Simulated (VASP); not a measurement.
# Ti2OsPt5: accuracy against cost in the smearing and plane-wave cutoff, part 5 of 6

Aim: find what the smearing and plane-wave cutoff change for Ti2OsPt5, and what they cost. The series runs use PBE, on a cell relaxed with PBE. The cell is invented: it takes the structure of COD entry 1539263, TiPt3 (space group 221 there), with some of its atoms replaced by other elements, volume scaled by an estimate. It may not be a known or stable phase.

VASP 6.6.1; PBE; plane waves and PAW (Pt, Os, Ti_sv); invented cell.

So far. Step 14 (Smearing: ISMEAR = -5): Against the first of the series the energy at zero width moves by -0.19 meV an atom and the pressure by -0.08 GPa, after 17 cycles in 85 s. Step 16 (Plane-wave cutoff: ENCUT = 160): The series starts at -7.5264 eV an atom and -155.89 GPa, after 17 cycles in 19 s. The relaxed cell has a = 5.509, c = 7.975 Å (conventional setting).

The structure was built from a prototype and need not be the compound's stable phase.

## 17. Plane-wave cutoff: ENCUT = 210

Contents of INCAR:

```
SYSTEM = Ti2OsPt5
PREC = Accurate
ENCUT = 210
EDIFF = 1E-06
NELM = 100
ISMEAR = -1
SIGMA = 0.05
LREAL = .FALSE.
ALGO = Normal
GGA = PE
LORBIT = 11
LWAVE = .FALSE.
LCHARG = .FALSE.
KPAR = 4
ISIF = 2
```

Contents of POSCAR:

```
Ti2OsPt5
1.0
   -2.7545222433      2.7545222433      3.9876287078
    2.7545222433     -2.7545222433      3.9876287078
    2.7545222433      2.7545222433     -3.9876287078
Pt Os Ti
5 1 2
Direct
    0.5000000000      0.5000000000      0.0000000000
    0.0000000000      0.5000000000      0.0000000000
    0.5000000000      0.0000000000      0.0000000000
    0.5000000000      0.5000000000      0.5000000000
    0.0000000000      0.0000000000      0.5000000000
    0.0000000000      0.0000000000      0.0000000000
    0.0000000000      0.5000000000      0.5000000000
    0.5000000000      0.0000000000      0.5000000000
```

Contents of KPOINTS:

```
Automatic mesh
0
Gamma
7 7 7
0 0 0
```

Potentials, in the order of the species: Pt, Os and Ti_sv (PBE family, release 64).

Run with:

```
$ mpirun -np 4 vasp_std
```

Output:

```text
[... set-up lines as in an earlier step ...]
 entering main loop
       N       E                     dE             d eps       ncg     rms          rms(c)
DAV:   1     0.482011176950E+03    0.48201E+03   -0.23590E+04  4232   0.957E+02
DAV:   2    -0.126747778388E+02   -0.49469E+03   -0.46653E+03  4235   0.308E+02
DAV:   3    -0.667234273000E+02   -0.54049E+02   -0.52422E+02  6585   0.901E+01
DAV:   4    -0.698851308159E+02   -0.31617E+01   -0.31494E+01  5128   0.194E+01
[...]
DAV:  14    -0.628989191429E+02    0.15314E-03   -0.10355E-03  5421   0.145E-01    0.195E-02
DAV:  15    -0.628989165067E+02    0.26362E-05   -0.54088E-05  5364   0.387E-02    0.691E-03
DAV:  16    -0.628989163499E+02    0.15679E-06   -0.42282E-06  4132   0.107E-02
   1 F= -.62898916E+02 E0= -.62880877E+02  d E =-.360792E-01
```

Run time: 40 s. Hardware: 4 MPI ranks of Intel Xeon Platinum 8488C (Sapphire Rapids), shared host; peak memory 0.75 GiB.

OUTCAR, selected parts (step 17):

```text
  Total      -15.2026713    -15.2026713    -14.8678000      0.0000000     -0.0000000      0.0000000
  in kB     -201.2626631   -201.2626631   -196.8294232      0.0000000     -0.0000000      0.0000000
  external PRESSURE =    -199.7849164 kB  Pullay stress =       0.0000000 kB

 POSITION                                       TOTAL-FORCE (eV/Angst)
 -----------------------------------------------------------------------------------
      0.00000      0.00000      3.98763        -0.000000      0.000000      0.000000
      1.37726     -1.37726      1.99381         0.000000      0.000000      0.000000
     -1.37726      1.37726      1.99381         0.000000     -0.000000     -0.000000
      1.37726      1.37726      1.99381         0.000000     -0.000000      0.000000
      1.37726      1.37726     -1.99381         0.000000     -0.000000     -0.000000
      0.00000      0.00000      0.00000         0.000000      0.000000      0.000000
      2.75452      0.00000      0.00000         0.000000      0.000000     -0.000000
      0.00000      2.75452      0.00000        -0.000000     -0.000000      0.000000
 -----------------------------------------------------------------------------------
    total drift:                                0.000000      0.000000     -0.000000

  FREE ENERGIE OF THE ION-ELECTRON SYSTEM (eV)
  ---------------------------------------------------
  free  energy   TOTEN  =       -62.8989163499 eV

  energy  without entropy=      -62.8628371346  energy(sigma->0) =      -62.88087674

[... 1 part as in an earlier step ...]

[... 2 further parts left out ...]
[key lines of the parts left out:]
E-fermi :  10.7007
```

Against the run before the energy moves by -333.67 meV an atom and the pressure by +135.91 GPa, after 16 cycles in 40 s.

## 18. Plane-wave cutoff: ENCUT = 250

Changes to INCAR since step 17:

```diff
@@ -2,3 +2,3 @@
 PREC = Accurate
-ENCUT = 210
+ENCUT = 250
 EDIFF = 1E-06
```

POSCAR is that of step 17.

KPOINTS is that of step 17.

Run with:

```
$ mpirun -np 4 vasp_std
```

Output:

```text
[... set-up lines as in an earlier step ...]
 entering main loop
       N       E                     dE             d eps       ncg     rms          rms(c)
DAV:   1     0.562016205297E+03    0.56202E+03   -0.26104E+04  4187   0.109E+03
DAV:   2    -0.787043847537E+00   -0.56280E+03   -0.53357E+03  4235   0.349E+02
DAV:   3    -0.655060252199E+02   -0.64719E+02   -0.62582E+02  6663   0.105E+02
DAV:   4    -0.696280995510E+02   -0.41221E+01   -0.41041E+01  5397   0.239E+01
[...]
DAV:  14    -0.632623569694E+02    0.20396E-03   -0.13231E-03  5657   0.176E-01    0.299E-02
DAV:  15    -0.632623521514E+02    0.48181E-05   -0.63997E-05  5423   0.404E-02    0.113E-02
DAV:  16    -0.632623516075E+02    0.54389E-06   -0.31118E-06  3697   0.931E-03
   1 F= -.63262352E+02 E0= -.63244328E+02  d E =-.360467E-01
```

Run time: 50 s. Hardware: 4 MPI ranks; peak memory 0.84 GiB.

OUTCAR, selected parts (step 18):

```text
  Total       -1.0771920     -1.0771920     -0.9423695      0.0000000      0.0000000      0.0000000
  in kB      -14.2605549    -14.2605549    -12.4756891      0.0000000      0.0000000      0.0000000
  external PRESSURE =     -13.6655996 kB  Pullay stress =       0.0000000 kB

 POSITION                                       TOTAL-FORCE (eV/Angst)
 -----------------------------------------------------------------------------------
      0.00000      0.00000      3.98763        -0.000000      0.000000      0.000000
      1.37726     -1.37726      1.99381        -0.000000      0.000000     -0.000000
     -1.37726      1.37726      1.99381        -0.000000      0.000000      0.000000
      1.37726      1.37726      1.99381        -0.000000     -0.000000      0.000000
      1.37726      1.37726     -1.99381         0.000000      0.000000     -0.000000
      0.00000      0.00000      0.00000        -0.000000      0.000000     -0.000000
      2.75452      0.00000      0.00000         0.000000     -0.000000     -0.000000
      0.00000      2.75452      0.00000         0.000000     -0.000000      0.000000
 -----------------------------------------------------------------------------------
    total drift:                                0.000000     -0.000000      0.000000

  FREE ENERGIE OF THE ION-ELECTRON SYSTEM (eV)
  ---------------------------------------------------
  free  energy   TOTEN  =       -63.2623516075 eV

  energy  without entropy=      -63.2263049135  energy(sigma->0) =      -63.24432826

[... 1 part as in an earlier step ...]

[... 2 further parts left out ...]
[key lines of the parts left out:]
E-fermi :  10.7104
```

Against the run before the energy moves by -45.43 meV an atom and the pressure by +18.61 GPa, after 16 cycles in 50 s.

## 19. Plane-wave cutoff: ENCUT = 270

Changes to INCAR since step 18:

```diff
@@ -2,3 +2,3 @@
 PREC = Accurate
-ENCUT = 250
+ENCUT = 270
 EDIFF = 1E-06
```

POSCAR is that of step 18.

KPOINTS is that of step 18.

Run with:

```
$ mpirun -np 4 vasp_std
```

Output:

```text
[... set-up lines as in an earlier step ...]
 entering main loop
       N       E                     dE             d eps       ncg     rms          rms(c)
DAV:   1     0.593890623443E+03    0.59389E+03   -0.27326E+04  4128   0.115E+03
DAV:   2     0.292657843147E+01   -0.59096E+03   -0.56068E+03  4216   0.366E+02
DAV:   3    -0.650549360569E+02   -0.67982E+02   -0.65777E+02  6532   0.112E+02
DAV:   4    -0.695962010382E+02   -0.45413E+01   -0.45176E+01  5592   0.257E+01
[...]
DAV:  14    -0.632781188540E+02    0.72723E-04   -0.75858E-04  5850   0.116E-01    0.249E-02
DAV:  15    -0.632781182349E+02    0.61911E-06   -0.22216E-05  4925   0.236E-02    0.189E-02
DAV:  16    -0.632781175753E+02    0.65956E-06   -0.57885E-06  4398   0.122E-02
   1 F= -.63278118E+02 E0= -.63260090E+02  d E =-.360543E-01
```

The job ended after 50 s (4 MPI ranks; peak memory 0.87 GiB).

OUTCAR, selected parts (step 19):

```text
  Total       -0.2503473     -0.2503473     -0.1611785      0.0000000     -0.0000000      0.0000000
  in kB       -3.3142574     -3.3142574     -2.1337843      0.0000000     -0.0000000      0.0000000
  external PRESSURE =      -2.9207663 kB  Pullay stress =       0.0000000 kB

 POSITION                                       TOTAL-FORCE (eV/Angst)
 -----------------------------------------------------------------------------------
      0.00000      0.00000      3.98763        -0.000000      0.000000      0.000000
      1.37726     -1.37726      1.99381         0.000000     -0.000000      0.000000
     -1.37726      1.37726      1.99381        -0.000000      0.000000      0.000000
      1.37726      1.37726      1.99381         0.000000     -0.000000      0.000000
      1.37726      1.37726     -1.99381         0.000000      0.000000      0.000000
      0.00000      0.00000      0.00000        -0.000000      0.000000      0.000000
      2.75452      0.00000      0.00000        -0.000000     -0.000000     -0.000000
      0.00000      2.75452      0.00000        -0.000000      0.000000     -0.000000
 -----------------------------------------------------------------------------------
    total drift:                                0.000000     -0.000000      0.000000

  FREE ENERGIE OF THE ION-ELECTRON SYSTEM (eV)
  ---------------------------------------------------
  free  energy   TOTEN  =       -63.2781175753 eV

  energy  without entropy=      -63.2420632888  energy(sigma->0) =      -63.26009043

[... 1 part as in an earlier step ...]

[... 2 further parts left out ...]
[key lines of the parts left out:]
E-fermi :  10.7109
```

Against the run before the energy moves by -1.97 meV an atom and the pressure by +1.07 GPa, after 16 cycles in 50 s.

## 20. Plane-wave cutoff: ENCUT = 320

Changes to INCAR since step 19:

```diff
@@ -2,3 +2,3 @@
 PREC = Accurate
-ENCUT = 270
+ENCUT = 320
 EDIFF = 1E-06
```

POSCAR is that of step 19.

KPOINTS is that of step 19.

Run with:

```
$ mpirun -np 4 vasp_std
```

Output:

```text
[... set-up lines as in an earlier step ...]
 entering main loop
       N       E                     dE             d eps       ncg     rms          rms(c)
DAV:   1     0.670737475624E+03    0.67074E+03   -0.29979E+04  4056   0.130E+03
DAV:   2     0.124900969722E+02   -0.65825E+03   -0.62666E+03  4171   0.405E+02
DAV:   3    -0.640441331828E+02   -0.76534E+02   -0.73759E+02  6462   0.124E+02
DAV:   4    -0.695422102866E+02   -0.54981E+01   -0.54551E+01  5584   0.300E+01
[...]
DAV:  15    -0.632537371013E+02    0.78788E-05   -0.78476E-05  5611   0.495E-02    0.104E-02
DAV:  16    -0.632537360029E+02    0.10984E-05   -0.63644E-06  4508   0.148E-02    0.420E-03
DAV:  17    -0.632537356241E+02    0.37879E-06   -0.11233E-06  3084   0.805E-03
   1 F= -.63253736E+02 E0= -.63235731E+02  d E =-.360090E-01
```

It took 62 s on 4 MPI ranks; peak memory 1.1 GiB.

From OUTCAR (step 20):

```text
  Total       -0.4588473     -0.4588473     -0.4066622      0.0000000      0.0000000      0.0000000
  in kB       -6.0745127     -6.0745127     -5.3836537      0.0000000      0.0000000      0.0000000
  external PRESSURE =      -5.8442264 kB  Pullay stress =       0.0000000 kB

 POSITION                                       TOTAL-FORCE (eV/Angst)
 -----------------------------------------------------------------------------------
      0.00000      0.00000      3.98763         0.000000      0.000000     -0.000000
      1.37726     -1.37726      1.99381         0.000000      0.000000      0.000000
     -1.37726      1.37726      1.99381        -0.000000     -0.000000     -0.000000
      1.37726      1.37726      1.99381         0.000000      0.000000     -0.000000
      1.37726      1.37726     -1.99381        -0.000000     -0.000000     -0.000000
      0.00000      0.00000      0.00000         0.000000      0.000000     -0.000000
      2.75452      0.00000      0.00000        -0.000000      0.000000      0.000000
      0.00000      2.75452      0.00000         0.000000     -0.000000     -0.000000
 -----------------------------------------------------------------------------------
    total drift:                                0.000000      0.000000     -0.000000

  FREE ENERGIE OF THE ION-ELECTRON SYSTEM (eV)
  ---------------------------------------------------
  free  energy   TOTEN  =       -63.2537356241 eV

  energy  without entropy=      -63.2177266614  energy(sigma->0) =      -63.23573114

[... 1 part as in an earlier step ...]

[... 2 further parts left out ...]
[key lines of the parts left out:]
E-fermi :  10.7087
```

Against the run before the energy moves by +3.04 meV an atom and the pressure by -0.29 GPa, after 17 cycles in 62 s.

## 21. Plane-wave cutoff: ENCUT = 360

Changes to INCAR since step 20:

```diff
@@ -2,3 +2,3 @@
 PREC = Accurate
-ENCUT = 320
+ENCUT = 360
 EDIFF = 1E-06
```

POSCAR is that of step 20.

KPOINTS is that of step 20.

Run with:

```
$ mpirun -np 4 vasp_std
```

Output:

```text
[... set-up lines as in an earlier step ...]
 entering main loop
       N       E                     dE             d eps       ncg     rms          rms(c)
DAV:   1     0.722003814268E+03    0.72200E+03   -0.32082E+04  4032   0.141E+03
DAV:   2     0.200393563084E+02   -0.70196E+03   -0.67033E+03  4150   0.431E+02
DAV:   3    -0.633044721004E+02   -0.83344E+02   -0.79830E+02  6500   0.132E+02
DAV:   4    -0.695088046582E+02   -0.62043E+01   -0.61566E+01  5616   0.324E+01
[...]
DAV:  15    -0.632512970876E+02    0.70676E-05   -0.89633E-05  5686   0.548E-02    0.120E-02
DAV:  16    -0.632512958628E+02    0.12248E-05   -0.95796E-06  4979   0.176E-02    0.327E-03
DAV:  17    -0.632512955154E+02    0.34736E-06   -0.75288E-07  2967   0.700E-03
   1 F= -.63251296E+02 E0= -.63233299E+02  d E =-.359923E-01
```

Wall time 71 s (4 MPI ranks); peak memory 1.1 GiB.

OUTCAR, selected parts (step 21):

```text
  Total       -0.3115803     -0.3115803     -0.2557707      0.0000000      0.0000000      0.0000000
  in kB       -4.1248990     -4.1248990     -3.3860559      0.0000000      0.0000000      0.0000000
  external PRESSURE =      -3.8786180 kB  Pullay stress =       0.0000000 kB

 POSITION                                       TOTAL-FORCE (eV/Angst)
 -----------------------------------------------------------------------------------
      0.00000      0.00000      3.98763         0.000000     -0.000000      0.000000
      1.37726     -1.37726      1.99381        -0.000000     -0.000000      0.000000
     -1.37726      1.37726      1.99381         0.000000     -0.000000      0.000000
      1.37726      1.37726      1.99381        -0.000000     -0.000000      0.000000
      1.37726      1.37726     -1.99381         0.000000      0.000000      0.000000
      0.00000      0.00000      0.00000        -0.000000      0.000000      0.000000
      2.75452      0.00000      0.00000         0.000000     -0.000000     -0.000000
      0.00000      2.75452      0.00000        -0.000000      0.000000     -0.000000
 -----------------------------------------------------------------------------------
    total drift:                                0.000000      0.000000     -0.000000

  FREE ENERGIE OF THE ION-ELECTRON SYSTEM (eV)
  ---------------------------------------------------
  free  energy   TOTEN  =       -63.2512955154 eV

  energy  without entropy=      -63.2153032181  energy(sigma->0) =      -63.23329937

[... 1 part as in an earlier step ...]

[... 2 further parts left out ...]
[key lines of the parts left out:]
E-fermi :  10.7060
```

Against the run before the energy moves by +0.30 meV an atom and the pressure by +0.20 GPa, after 17 cycles in 71 s.

## 22. Plane-wave cutoff: ENCUT = 440

Changes to INCAR since step 21:

```diff
@@ -2,3 +2,3 @@
 PREC = Accurate
-ENCUT = 360
+ENCUT = 440
 EDIFF = 1E-06
```

POSCAR is that of step 21.

KPOINTS is that of step 21.

Run with:

```
$ mpirun -np 4 vasp_std
```

Output:

```text
[... set-up lines as in an earlier step ...]
 entering main loop
       N       E                     dE             d eps       ncg     rms          rms(c)
DAV:   1     0.803533046982E+03    0.80353E+03   -0.36326E+04  4024   0.162E+03
DAV:   2     0.292330346716E+02   -0.77430E+03   -0.74097E+03  4101   0.474E+02
DAV:   3    -0.624679299568E+02   -0.91701E+02   -0.87510E+02  6421   0.141E+02
DAV:   4    -0.694915192441E+02   -0.70236E+01   -0.69568E+01  5784   0.353E+01
[...]
DAV:  15    -0.632733689179E+02   -0.12782E-05   -0.61923E-05  5751   0.463E-02    0.149E-02
DAV:  16    -0.632733658639E+02    0.30540E-05   -0.13087E-05  5339   0.212E-02    0.353E-03
DAV:  17    -0.632733654164E+02    0.44744E-06   -0.79494E-07  2943   0.721E-03
   1 F= -.63273365E+02 E0= -.63255360E+02  d E =-.360105E-01
```

Wall time 1.9 min (4 MPI ranks); peak memory 1.4 GiB.

(Continued in part 6 of 6.)

[Lines on the potential files, build, host, timing and source positions are cut from VASP's logs without a mark.]

[Logs are printed without paths, hosts, clocks, repeated set-up lines and the standing remarks that a program may print on its own settings, such as how far it seeks lower states.]

[Hosts, paths, dates, database ids (printed as entryN), source tags and the programs' standing remarks are cut or masked in the printed files.]

[In band tables of VASP the shares of atoms and orbitals are scaled to a sum of 1 inside the atoms' spheres.]
